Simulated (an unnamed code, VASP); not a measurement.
# Mo2N: VASP beside the unnamed code, part 2 of 2

One calculation is typed for both programs; each brings its own data sets. How far apart do they land? The cell is taken from a series of runs on this material, whose earlier steps may have relaxed, scaled, displaced or heated it; both programs get it as it stands.

VASP 6.6.1 and the unnamed code.

So far: The structure; VASP: zone-centre phonons, PBE.

### Step 3. The unnamed code: zone-centre phonons, PBE

Level of this step: the unnamed code beside VASP: Kohn-Sham DFT, plane waves, PBE (unnamed code).

The unnamed code runs on its PAW soft_1 files.

The same cell, functional, mesh and smearing now go to the unnamed code, which takes its cutoff from its data sets.

Input file input.yaml:

```yaml
crystal:
  lattice:
    - [2.7731339878, 0.0, 0.0]
    - [-1.3865669939, 2.4258631126, 0.0]
    - [0.0, 0.0, 28.6]
  atoms:
    - { symbol: "N", position: [0.0, 0.0, 0.3496503497] }
    - { symbol: Mo, position: [0.3319237172, 0.6638474344, 0.3987641259] }
    - { symbol: Mo, position: [0.6680762828, 0.3361525656, 0.3005365734] }
  periodic: [true, true, false]
kpoints:
  mp_grid: { grid: [18, 18, 1] }
hamiltonian:
  xc: pbe
  pseudopotentials: { kind: paw, paw: { folder: soft_1 } }
scf:
  occupations: { method: methfessel_paxton, width: 0.2 }
output:
  eigenvalues: true
phonons:
  method: dfpt
```

The run is started by

```bash
> dft run input.yaml --threads 4 --pin off --max-ram 16384MiB --backend cpu --events-out ev --progress --plain --runs-dir out
```

Numbers of over 12 decimals in the logs are rounded to 6 here.

The program printed:

```text
Warning: crystal.symmetry: narrowed to the stabiliser of the run's FFT grids — unitary ops 4 → 2. A phonons.method: dfpt run fills in the rows of the dynamical matrix that it does not solve by its symmetry operations, which is exact only for operations that map its FFT grids onto themselves: filled in by any other, the frequencies could depend on the order in which like atoms are typed, or, by more than the grids' own error, on where the crystal sits among the grids' points. Excluded: 2 operations. The run can therefore solve more perturbations, solve them on more k-points, or both, and cost more. [rest of the remark cut]
Engine: dft, aarch64-unknown-linux-gnu
Pseudopotentials: kind: paw
Pseudopotential: N, paw, valence charge 5, recommended cutoff 420 eV (normal), soft_1/N.paw
Pseudopotential: Mo, paw, valence charge 14, recommended cutoff 420 eV (normal), soft_1/Mo.paw
Functional definition: PBE
  parameter kappa = 0.804
  parameter beta = 0.066725
  exchange = pbe_x(kappa = kappa, mu = beta*pi^2/3)
  correlation = pbe_c(beta = beta)
Crystal: 3 atoms, lattice volume = 192.399 Å³
Basis set: ecut = 420 eV, 3807 PW (Γ), exchange–correlation on 40×40×384 points (8 copies of the dense FFT grid, shifted against one another)
Bands: 21, of which v1, the nominal top of the filled ones, is band 17 counted from 1 (16 counted from 0)
Symmetry: 4 space group operations
k-points: 91 of 324 (irreducible under 2 space group operations, time reversal used)
Non-local potential: N, projectors of the file, l = 0: 2, l = 1: 2, l = 2: 1
Non-local potential: Mo, projectors of the file, l = 0: 3, l = 1: 2, l = 2: 2, l = 3: 1
PAW form: soft (Blöchl's): semilocal exchange-correlation on the pseudo side does not see the compensation charge
PAW one-centre angular grid: N, 110 points (default); XC on 64 Gauss nodes
PAW one-centre angular grid: Mo, 590 points (default); XC on 64 Gauss nodes
Initial density: superposition of atomic densities (neutral atoms: chi_scale 0, normalization atom)
Initial wavefunctions: pseudopotential atomic-orbital guess
Functional: x = pbe(κ = 0.804, μ = 0.219515), c = pbe(β = 0.066725)
SCF iter   1: F=—  HF=-10297.559612 eV  |F-HF|=—  |Δ(HF+E_count)|=         —  Δρ=7.75e-2  dr2=1.57e1  ethr=3.10e-3  ⟨swp⟩=11.6  Hψ=15592  notcnv=0
preconditioner: auto → LDOS  [metal: Δε(μ)=0.019 eV  Ē_g=8.029 eV  σ=0.200 eV  W_gap=0.08  n_scr=18 (ndim 8)  ℏωp=11.0 eV  f_vac=0.733  D(μ)=2.19/eV (n_scr^D=12)  β→1.0]
SCF iter   2: F=—  HF=-10294.593625 eV  |F-HF|=—  |Δ(HF+E_count)|=    2.97e0  S|Δr|=    0.00e0  Δρ=4.59e-2  dr2=3.65e0  ethr=3.10e-3  ⟨swp⟩=11.3  Hψ=24639  notcnv=0
automatic band count: the SCF goes on with 25 bands, as 21 were too few: they end inside the smearing window of the response
SCF iter   3: F=—  HF=-10293.920583 eV  |F-HF|=—  |Δ(HF+E_count)|=   6.73e-1  S|Δr|=    0.00e0  Δρ=8.16e-3  dr2=1.65e-1  ethr=3.10e-3  ⟨swp⟩=3.7  Hψ=6716  notcnv=0  defer=145
SCF iter   4: F=—  HF=-10293.892399 eV  |F-HF|=—  |Δ(HF+E_count)|=   2.82e-2  S|Δr|=    0.00e0  Δρ=1.26e-3  dr2=5.45e-3  ethr=4.99e-4  ⟨swp⟩=3.4  Hψ=4979  notcnv=0  defer=149
SCF iter   5: F=—  HF=-10293.892634 eV  |F-HF|=—  |Δ(HF+E_count)|=   2.35e-4  S|Δr|=    0.00e0  Δρ=4.78e-4  dr2=6.07e-4  ethr=1.65e-5  ⟨swp⟩=3.9  Hψ=4721  notcnv=0  defer=149
SCF iter   6: F=—  HF=-10293.892711 eV  |F-HF|=—  |Δ(HF+E_count)|=   7.71e-5  S|Δr|=    0.00e0  Δρ=1.86e-4  dr2=1.22e-4  ethr=1.84e-6  ⟨swp⟩=4.1  Hψ=5168  notcnv=0  defer=149
SCF iter   7: F=—  HF=-10293.892723 eV  |F-HF|=—  |Δ(HF+E_count)|=   1.18e-5  S|Δr|=    0.00e0  Δρ=3.74e-5  dr2=1.05e-5  ethr=3.70e-7  ⟨swp⟩=3.4  Hψ=4216  notcnv=0  defer=149
SCF iter   8: F=—  HF=-10293.892731 eV  |F-HF|=—  |Δ(HF+E_count)|=   7.35e-6  S|Δr|=    0.00e0  Δρ=1.37e-5  dr2=9.67e-7  ethr=3.17e-8  ⟨swp⟩=3.3  Hψ=4078  notcnv=0  defer=149
SCF iter   9: F=—  HF=-10293.892879 eV  |F-HF|=—  |Δ(HF+E_count)|=   1.48e-4  S|Δr|=    0.00e0  Δρ=4.70e-6  dr2=9.31e-8  ethr=2.93e-9  ⟨swp⟩=3.8  Hψ=4369  notcnv=0  defer=149
SCF iter  10: F=—  HF=-10293.892879 eV  |F-HF|=—  |Δ(HF+E_count)|=   4.22e-8  S|Δr|=    0.00e0  Δρ=8.38e-7  dr2=1.81e-9  ethr=2.82e-10  ⟨swp⟩=3.6  Hψ=4257  notcnv=0  defer=149
SCF iter  11: F=—  HF=-10293.892879 eV  |F-HF|=—  |Δ(HF+E_count)|=   1.59e-8  S|Δr|=    0.00e0  Δρ=2.27e-7  dr2=1.11e-10  ethr=5.49e-12  ⟨swp⟩=4.2  Hψ=5279  notcnv=0  defer=149
SCF iter  12: F=-10293.892879 eV  HF=-10293.892879 eV  |F-HF|=5.28e-11  |Δ(HF+E_count)|=   1.23e-9  S|Δr|=    0.00e0  Δρ=4.49e-8  dr2=3.21e-12  ethr=1.00e-12  ⟨swp⟩=25.4  Hψ=22182  notcnv=0
SCF 1 converged in 12 iterations: F = -10293.892879 eV  dr2 = 3.21e-12
  greatest PAW one-centre occupation: 0.999 electrons in one spin orbital (limit 2), on the Mo atom at site 2 (counted from 0), in its partial waves of l = 0
DFPT response loops at Γ: preconditioner auto → none (partly filled bands, converged f_vac=0.738); β = 0.50; Broyden in place of MSR1
SCF converged after 12 iterations
Stability not checked: this state was not tested for a lower state beside it, because cold or Methfessel-Paxton smearing, or corrected tetrahedra, fill the levels in a way that the test cannot read (fill_not_monotonic; see scf.lower_state_search)
Free energy (F): -10293.892879 eV
Harris-Foulkes:  -10293.892879 eV  (|F-HF|=5.28e-11)
Internal energy: -10293.891936 eV  (E = F + TS)
E sigma→0 (E₀):  -10293.892643 eV
Entropy (-TS):   -0.000943 eV (-0.314 meV/atom)
Fermi energy:    -5.070074 eV
--- Per-component energies (eV) ---
  E_band       = -927.161486
  E_kinetic    = 971.357539
  E_local      = -83326.768995  (includes V_loc(G=0)·N_el)
  E_nonlocal   = 333.112051
  E_hartree    = 40973.015856
  E_xc         = -409.422001
  E_vxc        = -511.494874  (∫ρ·V_xc dr)
  E_paw        = -6551.654790  (= ΣΔE_a)
  E_vpaw       = -339.400113  (= ΣTr[D̂ρ^β])
  E_aug_tail   = 0.000998  (compensation charges beyond the density's cutoff)
  E_ewald      = 37716.467406
  E_smearing   = -0.000943  (= −TS)
  E_closure    = 0.000000  (closes the sum)
  Σ components = -10293.892879   (vs F -10293.892879, Δ=0.00e0)
--- Band table (eV; the first three rows and the last of 91) ---
  k-point 0: bands = [... 13 lower, -6.3711, -6.1698, -6.0929, -6.0195, -5.5580, -4.7372, -4.5691, -4.1103, ... 4 higher]
  k-point 1: bands = [... 13 lower, -6.6415, -6.0691, -6.0390, -6.0100, -5.6145, -4.8364, -4.6465, -3.9593, ... 4 higher]
  k-point 2: bands = [... 13 lower, -7.1008, -6.2736, -5.9870, -5.7717, -5.5076, -4.8770, -4.7234, -3.7981, ... 4 higher]
  k-point 90: bands = [... 13 lower, -6.9662, -6.5974, -6.2443, -5.0242, -3.8455, -3.4725, -2.3072, -2.2173, ... 4 higher]
  ° read free of the cell's end (the report's vacuum.weakly_bound_levels)
--- Phonons (Γ-DFPT): 9 representative perturbations + reference, on 91 of 324 k-points (Σ response iterations 50) ---
  ASR residual: 7.970e-5 → 0.000e0 eV/Å²; symmetrization residual: 1.886e-5 eV/Å²
  The last average, over the group as it would stand without the narrowing to the FFT grids, took up to 1.585e-6 eV/Å² of the zone centre's force constants
  ASR residual per site (eV/Å²): 7.97e-5 5.16e-5 5.31e-5
  Γ frequencies (cm⁻¹): 0.00 0.00 0.00 121.03 125.90 186.18 272.59 273.81 584.67
  non-analytic LO–TO correction: not included (Born effective charges unavailable; polar crystals: no LO–TO splitting at Γ)
```

It took 2.2 min on 4 threads of Arm Neoverse V1, shared host; peak memory 1.3 GiB.

In the SCF lines HF is the Harris–Foulkes energy and dr2 the Hartree energy of the density residual, in eV; the loop may stop once dr2 is under the threshold and the program's other checks hold. Hψ counts applications of the Hamiltonian.

### Step 4. Side by side

Known differences besides the potentials themselves: the unnamed code cuts the interaction across the vacuum, VASP repeats the sheet with a dipole correction (LDIPOL); the cutoff is 420 eV in the unnamed code and 600 eV in VASP. Total energies have different zeros and are not compared.

Compared:

```
                              quantity  unnamed   VASP  difference
frequency 1 of the sorted lists (cm⁻¹)     0.0  -613.0      +613.0
```

That frequency is where the two lists differ most. Here are all the zone-centre modes by rising frequency (cm⁻¹; imaginary ones negative). Three are rigid translations and should lie at zero:

```
program                                                         modes
 unnamed      0.0, 0.0, 0.0, 121.0, 125.9, 186.2, 272.6, 273.8, 584.7
   VASP  -613.0, -0.3, -0.2, 121.3, 126.1, 187.1, 274.9, 276.0, 669.2
```

Not compared: the zone-centre modes one by one (VASP has an acoustic mode far from zero). Where the cell holds vacuum, a pressure given here is an average over it and none of the material.

### Step 5. Results

```yaml
difference_in_frequency_1_of_the_sorted_lists_zone_centre_phonons_pbe: 613 cm⁻¹
```

What this shows: The difference in frequency 1 of the sorted lists is 613 cm⁻¹ (zone-centre phonons, PBE). What causes the difference of the zone-centre phonons, PBE pair stays open here. How closely two codes agree says nothing of how well the functional describes the real material.

### Rerun: the dipole correction in a response run

The run discussed here is shown in an earlier part, not in this one.

The input of VASP's phonon run of Mo2N at PBE combines linear response (IBRION = 8) with the dipole correction (LDIPOL). VASP doesn't warn of that, but in this version the combination can spoil the modes that move atoms along the normal. The modes show it: a free slab can be moved in any direction at no cost, so three of them must be zero, yet only two lie within 10 cm⁻¹ of zero.

The rerun leaves the dipole correction out. Changes to INCAR:

```diff
-LDIPOL = .TRUE.
-IDIPOL = 3
-DIPOL = 0.5 0.5 0.35
-LVHAR = .TRUE.
-KPAR = 2
+KPAR = 8
```

KPAR shares the k points among the ranks. The runs of the test:

| run | LDIPOL |
| --- | --- |
| first run | on |
| rerun | off |
| finite displacements | on |

The modes in cm⁻¹, with imaginary ones negative and each column sorted, so that a row need not be the same vibration throughout:

| no. | first run | rerun | finite displacements | unnamed code, unchanged |
| --- | --- | --- | --- | --- |
| 1 | -613.0 | -0.4 | -0.1 | 0.0 |
| 2 | -0.3 | -0.2 | -0.1 | 0.0 |
| 3 | -0.2 | -0.1 | 0.0 | 0.0 |
| 4 | 121.3 | 121.3 | 121.1 | 121.0 |
| 5 | 126.1 | 126.1 | 125.8 | 125.9 |
| 6 | 187.1 | 187.9 | 186.8 | 186.2 |
| 7 | 274.9 | 274.9 | 273.4 | 272.6 |
| 8 | 276.0 | 276.0 | 274.7 | 273.8 |
| 9 | 669.2 | 586.4 | 586.5 | 584.7 |

Finite displacements (IBRION = 6) are an independent check, and do work with the dipole correction. Row by row, the rerun and that check differ by at most 1.5 cm⁻¹. The first run was on 2 MPI ranks of Intel Xeon 6975P-C (Granite Rapids), shared host. The new runs used another build of VASP 6.6.1, on 8 MPI ranks of AMD EPYC (Zen 3) in a virtual machine, shared host.

Row by row, the first run and the rerun differ most at no. 1 (-613.0 against -0.4 cm⁻¹) and no. 9 (669.2 against 586.4 cm⁻¹). Row by row, the rerun and the unnamed code differ by at most 2.3 cm⁻¹. The new values replace the first ones. The other numbers above are still those of the first settings.

[Lines on the potential files, build, host, timing and source positions are cut from VASP's logs without a mark.]

[Logs are printed without paths, hosts, clocks, repeated set-up lines and the standing remarks that a program may print on its own settings, such as how far it seeks lower states.]

[Hosts, paths, dates, database ids (printed as entryN), source tags and the programs' standing remarks are cut or masked in the printed files.]

[VASP runs that did not converge can be left out without a line of their own.]
